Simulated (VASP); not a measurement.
The system is MgO (Periclase).

```
Mg O
1.0
     0.00000    2.10850    2.10850
     2.10850    0.00000    2.10850
     2.10850    2.10850    0.00000
Mg O
1 1
Direct
  0.00000 0.00000 0.00000
  0.50000 0.50000 0.50000
```

| Quantity | Value |
| --- | --- |
| Program | VASP 6.6.1 |
| Task | relaxation of cell and atoms |
| Functional | LDA |
| Potentials or basis | VASP PAW LDA potentials, release 64 (Mg_sv, O) |
| Cutoff | 600 eV |
| k mesh | 8 × 8 × 8 |
| Occupations | gaussian, width 0.01 eV |
| Spin | no spin polarisation |

At the start: pressure -6.3 GPa; volume 9.37 Å³/atom.

Where does the relaxation end?

Over 3 steps the energy falls by 7.3 meV/atom and the volume is 9.01 Å³/atom (-3.9 %); space group Fm-3m (No. 225, to 0.05 Å).

Step by step:
| step | energy change (eV) | largest force (eV/Å) | pressure (GPa) | volume (Å³) |
| --- | --- | --- | --- | --- |
| 1 | 0.0000 | 0.0000 | -6.30 | 18.75 |
| 2 | -0.0127 | 0.0000 | 2.49 | 17.76 |
| 3 | -0.0147 | 0.0000 | -0.01 | 18.02 |

Final structure:
```
Mg O
1.0
     0.00000    2.08087    2.08087
     2.08087    0.00000    2.08087
     2.08087    2.08087    0.00000
Mg O
1 1
Cartesian
  0.0000 0.0000 0.0000
  2.0809 2.0809 2.0809
```

Caveat: the cutoff is under 1.25 times the usual one of these potentials, so pressure, stress and relaxed cells hold a basis-set (Pulay) error.

Follow-up:

There is a fault in the input of the VASP run above. ENCUT = 600 eV leaves little margin over the default cutoff (ENMAX) of the Mg_sv potential. An incomplete basis shows most in the stress, where it acts as a false pressure (Pulay stress), and so also in a relaxed cell. The usual choice for stresses is about 1.3 times the largest ENMAX.

The run was repeated with this line in the INCAR, and nothing else changed:

```
ENCUT = 650
```

|  | first run | second run |
| --- | --- | --- |
| relaxed volume per atom (Å³) | 9.01 | 8.99 |

Here the values hardly move, which could only be known by checking.

Both runs used VASP 6.6.1, the later one in a build with local bug fixes that don't change this comparison. The second took 16 s on one core of an Intel Xeon Platinum 8375C, on a shared host.

The run was launched with:

```sh
cat potpaw_LDA.64/Mg_sv/POTCAR potpaw_LDA.64/O/POTCAR > POTCAR
mpirun -np 1 vasp_std > vasp.out
```
